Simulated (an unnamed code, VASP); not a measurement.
# LiF (Griceite) in two plane-wave programs, part 2 of 2

Wanted: the spread between two codes on one cell, functional and k mesh.  Valence electrons are named where the data sets of a main pair hold unlike numbers.

VASP 6.6.1 and the unnamed code.

So far. Step 2 (unnamed code: single point, PBE): The run ends at a pressure of 2.15 GPa.

### Step 6. VASP: single point, r2SCAN

Level of this step: r2SCAN; plane waves and PAW (F_GW, Li_GW) (VASP).

With cell and atoms fixed, the geometry can't cause a difference; cores, projectors, grids and the points listed under the comparison can. The cell compared in this pair holds 17.32 Å³, against 16.34 Å³ for the pair before.

INCAR

```
SYSTEM = LiF
PREC = Accurate
ENCUT = 540
EDIFF = 1E-06
NELM = 100
ISMEAR = 0
SIGMA = 0.05
LREAL = .FALSE.
ALGO = Normal
METAGGA = R2SCAN
LASPH = .TRUE.
NBANDS = 10
LWAVE = .FALSE.
LCHARG = .FALSE.
KPAR = 8
```

POSCAR

```
LiF
1.0
    0.0000000000      2.0535002244      2.0535002244
    2.0535002244      0.0000000000      2.0535002244
    2.0535002244      2.0535002244      0.0000000000
F Li
1 1
Direct
    0.5000000000      0.5000000000      0.5000000000
    0.0000000000      0.0000000000      0.0000000000
```

KPOINTS

```
Automatic mesh
0
Gamma
4 4 4
0 0 0
```

Potentials, in the order of the species: F_GW and Li_GW (PBE family, release 64).

Started as:

```
mpirun -np 8 vasp_std
```

Numbers of over 12 decimals in the logs are rounded to 6 here.

The program printed:

```text
[banner, memory and clock lines left out]
running    8 mpi-ranks, on    1 nodes
[...]
[... a notice as in an earlier step ...]

|                                                                             |
|               ----> ADVICE to this user running VASP <----                  |
|                                                                             |
|     You enforced a specific xc type in the INCAR file but a different       |
|     [... a line on the potential file left out ...]
|     I HOPE YOU KNOW WHAT YOU ARE DOING!                                     |
|                                                                             |

 LDA part: xc-table for (None), standard interpolation
 POSCAR, INCAR and KPOINTS ok, starting setup
[...]
entering main loop
       N       E                     dE             d eps       ncg     rms          rms(c)
DAV:   1     0.199258801352E+02    0.19926E+02   -0.49206E+03   168   0.738E+02
DAV:   2    -0.143021400994E+02   -0.34228E+02   -0.33660E+02   178   0.174E+02
DAV:   3    -0.150185892698E+02   -0.71645E+00   -0.71636E+00   196   0.240E+01
DAV:   4    -0.150206244134E+02   -0.20351E-02   -0.20351E-02   184   0.140E+00
[...]
DAV:  12    -0.117564636216E+02    0.15067E-05   -0.86900E-05   192   0.734E-02    0.498E-03
DAV:  13    -0.117564661685E+02   -0.25469E-05   -0.15160E-06   176   0.100E-02    0.809E-04
DAV:  14    -0.117564666331E+02   -0.46462E-06   -0.33408E-08   114   0.196E-03
   1 F= -.11756467E+02 E0= -.11756467E+02  d E =-.232991E-22
```

OUTCAR, selected parts (step 6):

```text
  Total       -0.7448670     -0.7448670     -0.7448670      0.0000000     -0.0000000     -0.0000000
  in kB      -68.9088601    -68.9088601    -68.9088601      0.0000000     -0.0000000     -0.0000000
  external PRESSURE =     -68.9088601 kB  Pullay stress =       0.0000000 kB

 POSITION                                       TOTAL-FORCE (eV/Angst)
 -----------------------------------------------------------------------------------
      2.05350      2.05350      2.05350         0.000000      0.000000      0.000000
      0.00000      0.00000      0.00000        -0.000000     -0.000000      0.000000
 -----------------------------------------------------------------------------------
    total drift:                               -0.000000     -0.000000      0.000000

  FREE ENERGIE OF THE ION-ELECTRON SYSTEM (eV)
  ---------------------------------------------------
  free  energy   TOTEN  =       -11.7564666331 eV

  energy  without entropy=      -11.7564666331  energy(sigma->0) =      -11.75646663

[... 1 part as in an earlier step ...]

[... 2 further parts left out ...]
[key lines of the parts left out:]
E-fermi :  -3.6980
```

The PAW data sets were made with PBE, which is usual practice but a small mismatch for other functionals.

### Step 7. The unnamed code: single point, r2SCAN

The same cell, functional, mesh and smearing now go to the unnamed code, which takes its cutoff from its data sets.

input.yaml

```yaml
crystal:
  lattice:
    - [0.0, 2.0535002244, 2.0535002244]
    - [2.0535002244, 0.0, 2.0535002244]
    - [2.0535002244, 2.0535002244, 0.0]
  atoms:
    - { symbol: F, position: [0.5, 0.5, 0.5] }
    - { symbol: Li, position: [0.0, 0.0, 0.0] }
hamiltonian:
  xc: r2scan
  pseudopotentials: { kind: paw }
kpoints:
  mp_grid: { grid: [4, 4, 4] }
scf:
  occupations: { method: gaussian, width: 0.05 }
  n_extra_bands: 4
output:
  forces: true
  stress: true
  eigenvalues: true
```

Started as:

```
dft run input.yaml --threads 2 --pin off --max-ram 4608MiB --backend cpu --events-out ev --progress --plain --runs-dir out
```

The program printed:

```text
[...]
Crystal: 2 atoms, lattice volume = 17.319 Å³
Basis set: ecut = 500 eV, 459 PW (Γ), exchange–correlation on 96×96×96 points (64 copies of the dense FFT grid, shifted against one another)
Bands: 9, of which v1, the nominal top of the filled ones, is band 5 counted from 1 (4 counted from 0)
Symmetry: 48 space group operations
[...]
k-points: 8 of 64
[...]
Free energy (F): -1018.303651 eV
[...]
Internal energy: -1018.303651 eV  (E = F + TS)
E sigma→0 (E₀):  -1018.303651 eV
Fermi energy:    4.693536 eV
[...]
--- Stress (GPa, compression-positive) ---
       -5.548568      -0.000000       0.000000
       -0.000000      -5.548568      -0.000000
       -0.000000       0.000000      -5.548568
  P = ⅓ Tr σ = -5.5486 GPa (-55.486 kbar)
--- Band table (eV; the first three rows and the last of 8) ---
[...]
[key lines of the parts left out:]
SCF converged after 6 iterations
```

The job ended after 0.64 s (2 threads of Arm Neoverse V2, shared host; peak memory 0.3 GiB).

The run ends at a pressure of -5.55 GPa.

### Step 8. Side by side

What differs besides the data sets and the points named for the pairs above, as far as they apply: VASP keeps PBE cores, the unnamed code makes them for the functional; the data sets hold 10 valence electrons in the unnamed code (on its default PAW (the set named soft_2) files) and 8 in VASP; the cutoff is 500 eV in the unnamed code and 540 eV in VASP. Total energies have different zeros and are not compared.

The two programs side by side:

```csv
quantity,unnamed code,VASP,difference
gap on the k mesh (eV),9.537,9.502,+0.034
```

Not compared: the pressure (VASP's GW data sets at this cutoff don't carry it). A gap on the mesh is an upper bound, since the band edges may lie between its points.

### Step 9. Further runs

Further runs change the set-up of one program: the unnamed code's method, potentials or start, or VASP's data sets, cutoff or form of LDA. The table gives that difference for each run.

```
                                        run  gap on the k mesh (eV)
                                   as above                   0.034
                       cores kept as stored                   0.036
         unnamed's all-electron LAPW method                   0.032
  unnamed's larger PAW set (cutoff 1300 eV)                   0.037
norm-conserving potentials (cutoff 1250 eV)                   0.069
```

Wall times of the further runs, in the table's order: the unnamed code 0.63 s, the unnamed code 1.6 s, the unnamed code 1.7 s and the unnamed code 1.2 s, on 2 threads of Arm Neoverse V2, shared host.

### Step 10. Outcome

```
difference in gap on the k mesh (single point, PBE)    : 0.044 eV
difference in gap on the k mesh (single point, r2SCAN) : 0.034 eV
```

In words: The difference in gap on the k mesh is 0.044 eV (single point, PBE), within the 0.08 eV picked in this series as the mark of a large difference. The data sets hold unlike numbers of valence electrons (10 in the unnamed code and 8 in VASP), so part of the differences may come from the potentials. Single point, PBE, the unnamed code's all-electron LAPW method: the difference in gap on the k mesh goes from 0.044 to 0.022 eV. Single point, PBE, the unnamed code's larger PAW set (cutoff 1300 eV): the difference in gap on the k mesh goes from 0.044 to 0.023 eV. Single point, PBE, norm-conserving potentials (cutoff 1320 eV): the difference in gap on the k mesh goes from 0.044 to 0.017 eV. Single point, r2SCAN, norm-conserving potentials (cutoff 1250 eV): the difference in gap on the k mesh goes from 0.034 to 0.069 eV. How closely two codes agree says nothing of how well the functional describes the real material.

[Lines on the potential files, build, host, timing and source positions are cut from VASP's logs without a mark.]

[Logs are printed without paths, hosts, clocks, repeated set-up lines and the standing remarks that a program may print on its own settings, such as how far it seeks lower states.]

[Hosts, paths, dates, database ids (printed as entryN), source tags and the programs' standing remarks are cut or masked in the printed files.]

[VASP runs that did not converge can be left out without a line of their own.]
